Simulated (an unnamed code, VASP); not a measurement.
# TiTe2 in two plane-wave programs, part 3 of 3

Wanted: the spread between two codes on one cell, functional and k mesh. The cell is taken from a series of runs on this material, whose earlier steps may have relaxed, scaled, displaced or heated it; both programs get it as it stands.

VASP 6.6.1 and the unnamed code.

So far: Set-up; the unnamed code: zone-centre phonons, PBE, pair 1; VASP: zone-centre phonons, PBE, pair 1; Side by side.

## Step 5: unnamed code: zone-centre phonons, PBE, pair 2

Level of this step: the unnamed code beside VASP: Kohn-Sham DFT, plane waves, PBE (unnamed code).

Second derivatives magnify differences that forces hide, and they need a tight electronic threshold.

The cell is taken from a series of runs on this material, whose earlier steps may have relaxed, scaled, displaced or heated it; both programs get it as it stands.

The input, input.yaml:

```yaml
crystal:
  lattice:
    - [3.8666075414, 0.0, 0.0]
    - [-1.9333037707, 3.3485803573, 0.0]
    - [0.0, 0.0, 30.424]
  atoms:
    - { symbol: Ti, position: [0.0, 0.0, 0.328687878] }
    - { symbol: Te, position: [0.3333333333, 0.6666666667, 0.384295129] }
    - { symbol: Te, position: [0.6666666667, 0.3333333333, 0.273080627] }
  periodic: [true, true, false]
kpoints:
  mp_grid: { grid: [12, 12, 1] }
hamiltonian:
  xc: pbe
  pseudopotentials: { kind: paw, paw: { folder: soft_1 } }
scf:
  occupations: { method: methfessel_paxton, width: 0.2 }
output:
  eigenvalues: true
phonons:
  method: dfpt
```

Command:

```sh
$ dft run input.yaml --threads 8 --pin off --max-ram 16384MiB --backend cpu --events-out ev --progress --plain --runs-dir out
```

Numbers of over 12 decimals in the logs are rounded to 6 here.

The program printed:

```text
[...]
Crystal: 3 atoms, lattice volume = 393.919 Å³
Basis set: ecut = 420 eV, 7745 PW (Γ), exchange–correlation on 54×54×432 points (8 copies of the dense FFT grid, shifted against one another)
Bands: 27, of which v1, the nominal top of the filled ones, is band 22 counted from 1 (21 counted from 0)
Symmetry: 12 space group operations
[...]
k-point 2: bands = [... 18 lower, -6.5934, -6.1808, -5.6533, -5.2681, -4.6087, -3.7900, -3.7355, -2.7467, ... 1 higher]
  k-point 42: bands = [... 18 lower, -7.5610, -7.1193, -7.0843, -6.4386, -4.1979, -3.8873, -3.8267, -3.0059, ... 1 higher]
[...]
ASR residual: 1.394e-4 → 0.000e0 eV/Å²; symmetrization residual: 8.812e-5 eV/Å²
[...]
ASR residual per site (eV/Å²): 1.16e-4 1.39e-4 1.29e-4
  Γ frequencies (cm⁻¹): 0.00 0.00 0.00 92.52 92.52 129.53 135.50 135.50 241.52
[...]
[key lines of the parts left out:]
SCF converged after 11 iterations
Free energy (F): -16461.814336 eV
Fermi energy:    -4.940100 eV
```

Run time: 20 s. Hardware: 8 threads of AMD EPYC 9B45 (Zen 5), shared host; peak memory 2.1 GiB.

## Step 6: VASP: zone-centre phonons, PBE, pair 2

The same cell, functional, mesh and smearing now go to VASP, with its own data sets.

The input, INCAR:

```
SYSTEM = TiTe2
PREC = Accurate
ENCUT = 500
EDIFF = 1E-08
NELM = 120
ISMEAR = 1
SIGMA = 0.2
LREAL = .FALSE.
ALGO = Normal
GGA = PE
NBANDS = 18
LASPH = .TRUE.
LORBIT = 11
LWAVE = .FALSE.
LCHARG = .FALSE.
ISIF = 2
LDIPOL = .TRUE.
IDIPOL = 3
DIPOL = 0.5 0.5 0.329
LVHAR = .TRUE.
IBRION = 8
GGA_COMPAT = .FALSE.
NELMDL = -8
KPAR = 2
```

The input, POSCAR:

```
TiTe2
1.0
    3.8666075414      0.0000000000      0.0000000000
   -1.9333037707      3.3485803573      0.0000000000
    0.0000000000      0.0000000000     30.4240000000
Ti Te
1 2
Direct
    0.0000000000      0.0000000000      0.3286878780
    0.3333333333      0.6666666667      0.3842951290
    0.6666666667      0.3333333333      0.2730806270
```

The input, KPOINTS:

```
Automatic mesh
0
Gamma
12 12 1
0 0 0
```

Potentials, in the order of the species: Ti_sv and Te (PBE family, release 64).

Command:

```sh
$ mpirun -np 2 vasp_std
```

The program printed:

```text
[... set-up lines as in an earlier step ...]
 entering main loop
       N       E                     dE             d eps       ncg     rms          rms(c)
DAV:   1     0.148719363731E+03    0.14872E+03   -0.98181E+03   852   0.932E+02
DAV:   2     0.148069376580E+01   -0.14724E+03   -0.14473E+03   920   0.218E+02
DAV:   3    -0.175854984617E+02   -0.19066E+02   -0.18956E+02  1256   0.714E+01
DAV:   4    -0.186850702221E+02   -0.10996E+01   -0.10948E+01   956   0.167E+01
[...]
DAV:  31    -0.161499804613E+02   -0.59620E-07   -0.70428E-11   562   0.182E-04    0.627E-05
DAV:  32    -0.161499804726E+02   -0.11266E-07    0.75049E-10   444   0.584E-05    0.438E-05
DAV:  33    -0.161499804792E+02   -0.65779E-08    0.73571E-10   434   0.550E-05
   1 F= -.16149980E+02 E0= -.16151085E+02  d E =0.331389E-02
 Linear response reoptimize wavefunctions to high precision
DAV:   1    -0.161499804806E+02   -0.13961E-08    0.81142E-10   468   0.322E-05
DAV:   2    -0.161499804805E+02    0.65484E-10    0.83147E-10   432   0.120E-05
 Linear response DOF=           4
 Linear response progress:
[...]
RMM:  14    -0.426480443619E-01   -0.11739E-07    0.92022E-08  7150   0.973E-05    0.748E-06
RMM:  15    -0.426480585429E-01   -0.14181E-07   -0.96112E-08  6901   0.620E-05    0.225E-06
RMM:  16    -0.426480574666E-01    0.10762E-08   -0.23009E-08  7101   0.424E-05    0.150E-06
 first order change of Fermi-energy   0.36797E-03
 force on displaced ion       2 direction 1 :  -2.697  -0.000   0.001
 Linear response progress:
  Degree of freedom:   4/  4
       N       E                     dE             d eps       ncg     rms          rms(c)
RMM:   1    -0.998766465678E-01   -0.99877E-01   -0.54414E-02  1449   0.205E+00
RMM:   2    -0.767130126776E-01    0.23164E-01   -0.17885E-02  1418   0.519E-01    0.253E-01
RMM:   3    -0.729043888486E-01    0.38086E-02   -0.13766E-02  1384   0.431E-01    0.155E-01
RMM:   4    -0.719159718033E-01    0.98842E-03   -0.17664E-03  1288   0.277E-01    0.895E-02
[...]
RMM:  25    -0.721726992563E-01   -0.36735E-07    0.24140E-08  1618   0.235E-05    0.731E-07
RMM:  26    -0.721727459853E-01   -0.46729E-07   -0.12170E-07  1495   0.223E-05    0.469E-07
RMM:  27    -0.721727506509E-01   -0.46656E-08    0.48210E-08  1182   0.208E-05    0.323E-07
 first order change of Fermi-energy   0.14131E+00
 force on displaced ion       2 direction 3 :   0.000   0.000  -2.287
 Linear response finished
```

Hardware: 2 MPI ranks of Intel Xeon Platinum 8259CL at 2.50GHz (Skylake/Cascade Lake), shared host.

OUTCAR, selected parts (step 6):

```text
  Total       -1.2201486     -1.2201486      0.0146698      0.0000000     -0.0000000     -0.0000000
  in kB       -4.9626791     -4.9626791      0.0596661      0.0000000     -0.0000000     -0.0000000
  external PRESSURE =      -3.2885640 kB  Pullay stress =       0.0000000 kB

 POSITION                                       TOTAL-FORCE (eV/Angst)
 -----------------------------------------------------------------------------------
      0.00000      0.00000     10.00000         0.000000      0.000000     -0.000000
     -0.00000      2.23239     11.69180        -0.000000      0.000000      0.007860
      1.93330      1.11619      8.30820         0.000000     -0.000000     -0.007860
 -----------------------------------------------------------------------------------
    total drift:                                0.000000      0.000000      0.000022

[... 2 further parts left out ...]
```

## Step 7: Differences

What differs besides the data sets and the points named for the pairs above, as far as they apply: the data sets hold 44 valence electrons in the unnamed code (on its PAW soft_1 files) and 24 in VASP. Total energies have different zeros and are not compared.

Compared:

| quantity | unnamed code | VASP | difference |
| --- | --- | --- | --- |
| frequency 9 of the sorted lists (cm⁻¹) | 241.5 | 372.5 | -131.0 |

That frequency is where the two lists differ most. Here are all the zone-centre modes by rising frequency (cm⁻¹; imaginary ones negative). Three are rigid translations and should lie at zero:

| program | modes |
| --- | --- |
| unnamed code | 0.0, 0.0, 0.0, 92.5, 92.5, 129.5, 135.5, 135.5, 241.5 |
| VASP | -100.5, -0.5, -0.5, 92.6, 92.6, 129.4, 136.9, 136.9, 372.5 |

Not compared: the zone-centre modes one by one (VASP has an acoustic mode far from zero). Where the cell holds vacuum, a pressure given here is an average over it and none of the material.

## Step 8: Outcome

```yaml
difference_in_frequency_9_of_the_sorted_lists_zone_centre_phonons_pbe_pair_1: -130 cm⁻¹
difference_in_frequency_9_of_the_sorted_lists_zone_centre_phonons_pbe_pair_2: -131 cm⁻¹
```

**Reading.** The difference in frequency 9 of the sorted lists is -130 cm⁻¹ (zone-centre phonons, PBE, pair 1). The data sets hold unlike numbers of valence electrons (44 in the unnamed code and 24 in VASP), so part of the differences may come from the potentials. What causes the difference of the zone-centre phonons, PBE, pair 1 pair stays open here. What causes the difference of the zone-centre phonons, PBE, pair 2 pair stays open here. 1 further pair of this series is not shown here. Such differences can come from data sets, numerical settings and the points named under the comparisons, not from the functional's error against experiment.

## A fault in the set-up: the dipole correction in a response run

Step 3, named below, is in an earlier part.

The input of VASP's phonon run in step 3 combines linear response (IBRION = 8) with the dipole correction (LDIPOL). VASP doesn't warn of that, but in this version the combination can spoil the modes that move atoms along the normal. The modes show it: a free slab can be moved in any direction at no cost, so three of them must be zero, yet only two lie within 10 cm⁻¹ of zero.

The rerun leaves the dipole correction out. Changes to INCAR:

```diff
-LDIPOL = .TRUE.
-IDIPOL = 3
-DIPOL = 0.5 0.5 0.329
-LVHAR = .TRUE.
-KPAR = 2
+KPAR = 8
```

KPAR shares the k points among the ranks. The runs side by side:

| run | LDIPOL |
| --- | --- |
| first run | on |
| rerun | off |
| finite displacements | on |

The modes in cm⁻¹, with imaginary ones negative and each column sorted, so that a row need not be the same vibration throughout:

| no. | first run | rerun | finite displacements |
| --- | --- | --- | --- |
| 1 | -101.2 | -0.5 | -0.2 |
| 2 | -0.5 | -0.2 | 0.0 |
| 3 | -0.1 | 0.0 | 0.0 |
| 4 | 91.2 | 91.2 | 91.4 |
| 5 | 93.1 | 93.1 | 92.9 |
| 6 | 130.0 | 129.9 | 129.9 |
| 7 | 131.0 | 130.7 | 130.4 |
| 8 | 140.3 | 138.7 | 137.7 |
| 9 | 375.9 | 245.4 | 245.5 |

Finite displacements (IBRION = 6) are an independent check, and do work with the dipole correction. Row by row, the rerun and that check differ by at most 1.1 cm⁻¹. Differences are taken before rounding. The first run was on 2 MPI ranks of Intel Xeon Platinum 8259CL at 2.50GHz (Skylake/Cascade Lake), shared host. The new runs used another build of VASP 6.6.1, on 8 MPI ranks of AMD EPYC (Zen 4) in a virtual machine, shared host.

Other runs of this study shared this setting, and were rerun too (modes are numbered from the lowest):

| run | quantity | first | rerun |
| --- | --- | --- | --- |
| PBE phonon run, first cell vector 3.867 Å (step 6) | mode 1 (cm⁻¹) | -100.5 | -0.4 |
|  | mode 9 (cm⁻¹) | 372.5 | 241.2 |

Row by row, the first run and the rerun differ most at no. 1 (-101.2 against -0.5 cm⁻¹) and no. 9 (375.9 against 245.4 cm⁻¹). The new values replace the first ones. The other numbers above are still those of the first settings.

[Lines on the potential files, build, host, timing and source positions are cut from VASP's logs without a mark.]

[Logs are printed without paths, hosts, clocks, repeated set-up lines and the standing remarks that a program may print on its own settings, such as how far it seeks lower states.]

[Hosts, paths, dates, database ids (printed as entryN), source tags and the programs' standing remarks are cut or masked in the printed files.]

[VASP runs that did not converge can be left out without a line of their own.]
